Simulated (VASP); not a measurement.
# Mg8O9 (a cell with a defect) in VASP: single point with PBE+D3(BJ)

Aim: the single point of Mg8O9 (a cell with a defect) with PBE+D3(BJ).

Everything below comes from runs of VASP 6.6.1. Logs are shortened: lines on timing, memory, paths and dates and some standing lists are left out, and cuts for length are marked.

### Step 1. The cell of the first run

The cell holds a defect, 17 atoms: a = 6.085 Å, b = 6.085 Å, c = 6.085 Å, α = 60.00°, β = 60.00°, γ = 60.00°.

### Step 2. Single point, PBE+D3(BJ), collinear spin

Contents of INCAR:

```
SYSTEM = Mg8O9
  PREC = Accurate
  ENCUT = 520
  EDIFF = 1E-6
  ISMEAR = 0
  SIGMA = 0.05
  LREAL = Auto
  LASPH = .TRUE.
  NELM = 200
  ALGO = Normal
  ISIF = 2
  LWAVE = .FALSE.
  LCHARG = .FALSE.
  ISPIN = 2
  MAGMOM = 0 0 0 0 0 0 0 0 0 0 0 0 0 0 0 0 1
  LORBIT = 11
  GGA = PE
  IVDW = 12
  NBANDS = 85
  GGA_COMPAT = .FALSE.
```

Contents of KPOINTS:

```
regular mesh
0
G
  3 3 3
  0 0 0
```

Contents of POSCAR:

```
Mg8O9
1.0
    0.0000000000      4.3030000000      4.3030000000
    4.3030000000      0.0000000000      4.3030000000
    4.3030000000      4.3030000000      0.0000000000
Mg O
8 9
Direct
    0.0172010407      0.0174390737     -0.0023745329
    0.0041310762      0.0046399678      0.5045783208
    0.0168172520      0.4964995802     -0.0035988480
    0.0172190714      0.4975541862      0.5174880050
    0.4965098060      0.0165272935     -0.0032488142
    0.4968579981      0.0176834468      0.5176955666
    0.5095575498      0.5095061942      0.0095103794
    0.4965080066      0.4968155123      0.5164405375
    0.2569031945      0.2571113704      0.2569989124
    0.2568096551      0.2571535729      0.7571174376
    0.2568433839      0.7570823919      0.2570326794
    0.2569217833      0.7570816285      0.7570246732
    0.7568687427      0.2570902729      0.2570648919
    0.7570135201      0.2569833009      0.7570039030
    0.7096881191      0.7090869086      0.2089866325
    0.7568992746      0.7570254289      0.7571090009
    0.8042346259      0.8050279703      0.3051580549
```

Potentials or basis: VASP PAW PBE potentials, release 64 (Mg_sv, O).

Launch:

```sh
> cat potpaw_PBE.64/Mg_sv/POTCAR potpaw_PBE.64/O/POTCAR > POTCAR
> mpirun -np 1 vasp_std > vasp.out
```

OUTCAR:

```text
SYSTEM = Mg8O9
   PREC = Accurate
   ENCUT = 520
   EDIFF = 1E-6
   ISMEAR = 0
   LREAL = Auto
   LASPH = .TRUE.
   NELM = 200
   ISIF = 2
   ISPIN = 2
   LORBIT = 11
   GGA = PE
   IVDW = 12
 IVDW          = 12

 ion  position               nearest neighbor table
   1  0.017  0.017  0.998-  17 1.92  10 2.06
   2  0.004  0.005  0.505-
   3  0.017  0.496  0.996-  15 1.92  10 2.06
   4  0.017  0.498  0.517-  17 1.92  10 2.06
   5  0.497  0.017  0.997-  15 1.92  10 2.06
   6  0.497  0.018  0.518-  17 1.92  10 2.06
   7  0.510  0.510  0.010-
   8  0.497  0.497  0.516-  15 1.92  10 2.06
   9  0.257  0.257  0.257-
  10  0.257  0.257  0.757-   3 2.06   6 2.06   4 2.06   1 2.06   5 2.06   8 2.06
  11  0.257  0.757  0.257-
  12  0.257  0.757  0.757-
  13  0.757  0.257  0.257-
  14  0.757  0.257  0.757-
  15  0.710  0.709  0.209-  17 1.42   3 1.92   5 1.92   8 1.92
  16  0.757  0.757  0.757-
  17  0.804  0.805  0.305-  15 1.42   6 1.92   4 1.92   1 1.92

  LATTYP: Found a face centered cubic cell.
 ALAT       =     8.6060000000

  Lattice vectors:

 A1 = (   0.0000000000,   4.3030000000,   4.3030000000)
 A2 = (   4.3030000000,   0.0000000000,   4.3030000000)
 A3 = (   4.3030000000,   4.3030000000,   0.0000000000)

Analysis of symmetry for initial positions (statically):
=====================================================================
 Subroutine PRICEL returns:
 Original cell was already a primitive cell.

 Routine SETGRP: Setting up the symmetry group for a
 face centered cubic supercell.

 Subroutine GETGRP returns: Found  1 space group operations
 (whereof  1 operations were pure point group operations)
 out of a pool of 48 trial point group operations.

The static configuration has the point symmetry C_1 .

Analysis of symmetry for dynamics (positions and initial velocities):
=====================================================================
 Subroutine PRICEL returns:
 Original cell was already a primitive cell.

 Routine SETGRP: Setting up the symmetry group for a
 face centered cubic supercell.

 Subroutine GETGRP returns: Found  1 space group operations
 (whereof  1 operations were pure point group operations)
 out of a pool of 48 trial point group operations.

The dynamic configuration has the point symmetry C_1 .

Analysis of structural, dynamic, and magnetic symmetry:
=====================================================================
 Subroutine PRICEL returns:
 Original cell was already a primitive cell.

 Routine SETGRP: Setting up the symmetry group for a
 face centered cubic supercell.

 Subroutine GETGRP returns: Found  1 space group operations
 (whereof  1 operations were pure point group operations)
 out of a pool of 48 trial point group operations.

The overall configuration has the point symmetry C_1 .

 Subroutine INISYM returns: Found  1 space group operations
 (whereof  1 operations are pure point group operations),
 and found     1 'primitive' translations

----------------------------------------------------------------------------------------

                                     Primitive cell

  volume of cell :     159.3471

  direct lattice vectors                    reciprocal lattice vectors
     0.000000000  4.303000000  4.303000000    -0.116198001  0.116198001  0.116198001
     4.303000000  0.000000000  4.303000000     0.116198001 -0.116198001  0.116198001
     4.303000000  4.303000000  0.000000000     0.116198001  0.116198001 -0.116198001

  length of vectors
     6.085360959  6.085360959  6.085360959     0.201260842  0.201260842  0.201260842

  position of ions in fractional coordinates (direct lattice)
     0.017201041  0.017439074  0.997625467
     0.004131076  0.004639968  0.504578321
     0.016817252  0.496499580  0.996401152
     0.017219071  0.497554186  0.517488005
     0.496509806  0.016527293  0.996751186
     0.496857998  0.017683447  0.517695567
[... 9 lines left out ...]
     0.756899275  0.757025429  0.757109001
     0.804234626  0.805027970  0.305158055

  ion indices of the primitive-cell ions
   primitive index   ion index
                 1           1
                 2           2
                 3           3
                 4           4
                 5           5
                 6           6
[... 9 lines left out ...]
                16          16
                17          17

----------------------------------------------------------------------------------------

 KPOINTS: regular mesh

Automatic generation of k-mesh.
 Grid dimensions read from file:
 generate k-points for:    3    3    3

 Generating k-lattice:

  Cartesian coordinates                     Fractional coordinates (reciprocal lattice)
    -0.038732667  0.038732667  0.038732667     0.333333333  0.000000000  0.000000000
     0.038732667 -0.038732667  0.038732667     0.000000000  0.333333333  0.000000000
     0.038732667  0.038732667 -0.038732667     0.000000000  0.000000000  0.333333333

  Length of vectors
     0.067086947  0.067086947  0.067086947

  Shift w.r.t. Gamma in fractional coordinates (k-lattice)
     0.000000000  0.000000000  0.000000000

 Subroutine IBZKPT returns following result:
 ===========================================

 Found     14 irreducible k-points:

 Following reciprocal coordinates:
            Coordinates               Weight
  0.000000  0.000000  0.000000      1.000000
  0.333333  0.000000  0.000000      2.000000
  0.000000  0.333333  0.000000      2.000000
  0.000000  0.000000  0.333333      2.000000
  0.333333  0.333333  0.333333      2.000000
  0.333333  0.333333  0.000000      2.000000
  0.000000  0.333333  0.333333      2.000000
  0.333333  0.000000  0.333333      2.000000
 -0.333333  0.333333  0.000000      2.000000
  0.000000 -0.333333  0.333333      2.000000
  0.333333  0.000000 -0.333333      2.000000
  0.333333  0.333333 -0.333333      2.000000
 -0.333333  0.333333 -0.333333      2.000000
  0.333333 -0.333333 -0.333333      2.000000
   k-points           NKPTS =     14   k-points in BZ     NKDIM =     14   number of bands    NBANDS=     85
   number of dos      NEDOS =    301   number of ions     NIONS =     17
   total plane-waves  NPLWV = 110592
   dimension x,y,z NGX =    48 NGY =   48 NGZ =   48
   dimension x,y,z NGXF=    96 NGYF=   96 NGZF=   96
   ions per type =               8   9
   NGX,Y,Z   is equivalent  to a cutoff of  13.11, 13.11, 13.11 a.u.
   NGXF,Y,Z  is equivalent  to a cutoff of  26.23, 26.23, 26.23 a.u.
 SYSTEM =  Mg8O9
   PREC   = accura    normal or accurate (medium, high low for compatibility)
   ISTART =      0    job   : 0-new  1-cont  2-samecut
   ICHARG =      2    charge: 1-file 2-atom 10-const
   ISPIN  =      2    spin polarized calculation?
   LNONCOLLINEAR =      F non collinear calculations
   LSORBIT =      F    spin-orbit coupling
   LASPH  =      T    aspherical Exc in radial PAW
   ENCUT  =  520.0 eV  38.22 Ry    6.18 a.u.  11.31 11.31 11.31*2*pi/ulx,y,z
   NELM   =    200;   NELMIN=  2; NELMDL= -5     # of ELM steps
   EDIFF  = 0.1E-05   stopping-criterion for ELM
   LREAL  =      T    real-space projection
   EDIFFG = 0.1E-04   stopping-criterion for IOM
   NSW    =      0    number of steps for IOM
   IBRION =     -1    ionic relax: 0-MD 1-quasi-New 2-CG
   NFREE  =      0    steps in history (QN), initial steepest desc. (CG)
   ISIF   =      2    stress and relaxation
   ISYM   =      2    0-nonsym 1-usesym 2-fastsym
   POTIM  = 0.5000    time-step for ionic-motion
   TEBEG  =    0.0;   TEEND  =   0.0 temperature during run
   PSTRESS=    0.0 pullay stress
   NELECT =     134.0000    total number of electrons
   NUPDOWN=      -1.0000    fix difference up-down
   EMIN   =  10.00;   EMAX   =-10.00  energy-range for DOS
   EFERMI =   0.00;   METHOD = LEGACY
   ISMEAR =     0;   SIGMA  =   0.05  broadening in eV -4-tet -1-fermi 0-gaus
   EFERMI_NEDOS =   21; number of points for ismear=-14 and -15
   IALGO  =     38    algorithm
   IMIX   =      4    mixing-type and parameters
     AMIX     =   0.40;   BMIX     =  1.00
     AMIX_MAG =   1.60;   BMIX_MAG =  1.00
  volume/ion in A,a.u.               =       9.37        63.25
  Fermi-wavevector in a.u.,A,eV,Ry     =   1.545237  2.920074 32.487410  2.387757
  Thomas-Fermi vector in A             =   2.650644
   LORBIT       =     11    0 simple, 1 ext, 2 COOP (PROOUT), +10 PAW based schemes
   GGA     = PE    functional components
   LHFCALC =     F    Hartree Fock is set to
   AEXX    =    0.0000 exact exchange contribution
   IVDW    =    12    specifies the selected vdW correction
   LEPSILON=     F    determine dielectric tensor
   LRPA    =     F    only Hartree local field effects (RPA)
 spin polarized calculation
 Gauss-broadening in eV      SIGMA  =   0.05
  energy-cutoff  :      520.00
  volume of cell :      159.35
 maximum number of plane-waves:      4304
 NGX is ok and might be reduce to    48
   NGX = 23   NGY = 23   NGZ = 23

 number of electron     133.9999971 magnetization       0.0000035

 number of electron     133.9999971 magnetization      -0.0000014

 Free energy of the ion-electron system (eV)
  ---------------------------------------------------
  ext. energy  EPLUGINS =         0.00000000
  ---------------------------------------------------
  free energy    TOTEN  =       -97.22804874 eV

  energy without entropy =      -97.22804874  energy(sigma->0) =      -97.22804874

 E-fermi :   4.0194     XC(G=0): -11.3021

 val. band max:        3.7996194590   @ k =   0.0000   0.3333   0.3333
 cond. band min:       7.2163236139   @ k =   0.0000   0.0000   0.0000
 fundamental gap:      3.4167041549
 Fermi energy:         4.0194051209

 spin component 1

 k-point     1 :       0.0000    0.0000    0.0000
  band No.  band energies     occupation
      1     -69.5028      1.00000
      2     -69.4971      1.00000
      3     -69.4950      1.00000
      4     -69.4942      1.00000
      5     -69.4911      1.00000
      6     -69.4903      1.00000
[... 71 lines left out ...]
     78      13.5288      0.00000
     79      14.6703      0.00000
[... 1064 lines left out ...]
     78      13.8674      0.00000
     79      14.0733      0.00000
 Fermi energy:         4.0194051209

 spin component 2

 k-point     1 :       0.0000    0.0000    0.0000
  band No.  band energies     occupation
      1     -69.5028      1.00000
      2     -69.4971      1.00000
      3     -69.4950      1.00000
      4     -69.4942      1.00000
      5     -69.4911      1.00000
      6     -69.4903      1.00000
[... 71 lines left out ...]
     78      13.5288      0.00000
     79      14.6702      0.00000
[... 1064 lines left out ...]
     78      13.8674      0.00000
     79      14.0733      0.00000
 [bands above 79 left out]

------------------------ aborting loop because EDIFF is reached ----------------------------------------

 Edisp (eV)   -4.65379

 E8    (eV) :    -1.8011

  FORCE on cell =-STRESS in cart. coord.  units (eV):
  Direction    XX          YY          ZZ          XY          YZ          ZX
  --------------------------------------------------------------------------------------
  -------------------------------------------------------------------------------------
  Total       2.49582     2.41780     2.40375     3.48472     3.49327     3.48474
  in kB      25.09453    24.31009    24.16885    35.03764    35.12360    35.03782
  external pressure =       24.52 kB  Pullay stress =        0.00 kB

 VOLUME and BASIS-vectors are now :
 -----------------------------------------------------------------------------
  energy-cutoff  :      520.00
  volume of cell :      159.35
      direct lattice vectors                 reciprocal lattice vectors
     0.000000000  4.303000000  4.303000000    -0.116198001  0.116198001  0.116198001
     4.303000000  0.000000000  4.303000000     0.116198001 -0.116198001  0.116198001
     4.303000000  4.303000000  0.000000000     0.116198001  0.116198001 -0.116198001

 POSITION                                       TOTAL-FORCE (eV/Angst)
 -----------------------------------------------------------------------------------
      4.36782      4.36680      0.14906        -0.009416     -0.008233      0.017413
      2.19117      2.18898      0.03774         0.007471      0.012854      0.011835
      6.42395      4.35988      2.20880        -0.014659      0.007870      0.006469
      4.36773      2.30084      2.21507        -0.009729      0.017181     -0.007749
      4.36014      6.42550      2.20760         0.005945     -0.020967      0.008266
      2.30374      4.36562      2.21407         0.014205     -0.004684     -0.004370
[... 9 lines left out ...]
      6.51532      6.51478      6.51442         0.000968     -0.002912      0.000366
      4.77713      4.77372      6.92466         0.123320      0.117263      0.119673
 -----------------------------------------------------------------------------------
    total drift:                               -0.003829     -0.001280     -0.001840

  FREE ENERGIE OF THE ION-ELECTRON SYSTEM (eV)
  ---------------------------------------------------
  free  energy   TOTEN  =      -101.8818353195 eV

  energy  without entropy=     -101.8818353195  energy(sigma->0) =     -101.88183532

 total charge

# of ion       s       p       d       tot
------------------------------------------
    1        2.073   6.014   0.043   8.129
    2        2.067   6.003   0.035   8.105
    3        2.073   6.014   0.043   8.130
    4        2.073   6.014   0.043   8.130
    5        2.073   6.014   0.043   8.129
    6        2.073   6.014   0.043   8.130
[... 9 lines left out ...]
   16        1.543   3.539   0.000   5.083
   17        1.586   3.537   0.000   5.122
--------------------------------------------------
tot         30.539  79.920   0.328 110.787

 magnetization (x)

# of ion       s       p       d       tot
------------------------------------------
    1       -0.000  -0.000  -0.000  -0.000
    2        0.000   0.000   0.000   0.000
    3       -0.000   0.000   0.000   0.000
    4       -0.000  -0.000  -0.000  -0.000
    5        0.000   0.000   0.000   0.000
    6       -0.000  -0.000  -0.000  -0.000
[... 9 lines left out ...]
   16        0.000  -0.000   0.000  -0.000
   17        0.000   0.000   0.000   0.000
--------------------------------------------------
tot         -0.000   0.000  -0.000   0.000
```

Run time: 6.7 min. Hardware: 1 thread of Intel Xeon 6975P-C (Granite Rapids), shared host; peak memory 0.52 GiB.

Results:

* Free energy: -101.8818 eV
* Largest force: 0.214 eV/Å
* Band gap on the k mesh: 3.42 eV
* Net moment: 0.00 μB per cell
* Valence electrons inside the program's atomic spheres: Mg 8.13, 8.11 (equal values listed once); O 5.06, 5.13, 5.08, 5.12 (equal values listed once)
* Dispersion energy per atom: -0.274 eV

Forces in eV/Å, atoms in the order of the input:
```
Mg  -0.009 -0.008  0.017
Mg   0.007  0.013  0.012
Mg  -0.015  0.008  0.006
Mg  -0.010  0.017 -0.008
Mg   0.006 -0.021  0.008
Mg   0.014 -0.005 -0.004
Mg  -0.004 -0.009 -0.008
Mg   0.006  0.009 -0.020
O    0.000  0.003 -0.001
O   -0.008  0.003  0.001
O    0.001  0.006  0.005
O    0.000  0.000  0.001
O    0.001 -0.001 -0.001
O    0.005 -0.002 -0.002
O   -0.118 -0.126 -0.126
O    0.001 -0.003  0.000
O    0.123  0.117  0.120
```

Caveat: the k points lie up to 0.42 Å⁻¹ apart; the cutoff is under 1.25 times the usual one of these potentials, so pressure, stress and relaxed cells hold a basis-set (Pulay) error.

In VASP's log, the TOTEN of an electronic step leaves out the dispersion correction, which the final TOTEN includes.

A closer look at the VASP input:

A setting needs another look in the VASP run above. ENCUT = 520 eV leaves little margin over the default cutoff (ENMAX) of the Mg_sv potential. An incomplete basis shows most in the stress, where it acts as a false pressure (Pulay stress), and so also in a relaxed cell. The usual choice for stresses is about 1.3 times the largest ENMAX.

So the calculation was run again with this line in the INCAR, and nothing else changed:

```
ENCUT = 650
```

|  | first run | second run |
| --- | --- | --- |
| pressure (GPa) | 2.45 | 3.75 |
| gap on the k mesh (eV) | 3.42 | 3.42 |
| largest force on an atom (eV/Å) | 0.214 | 0.183 |

With the change the pressure rises by 1.30 GPa and the largest force falls by 0.031 eV/Å. As far as this setting goes, the second run's values are the better ones. The other settings and the input cell are as before, and weren't tested.

Both runs used VASP 6.6.1, the later one in a build with local bug fixes that don't change this comparison. The second took 18 min on one core of an Intel Xeon Platinum 8375C, on a shared host.
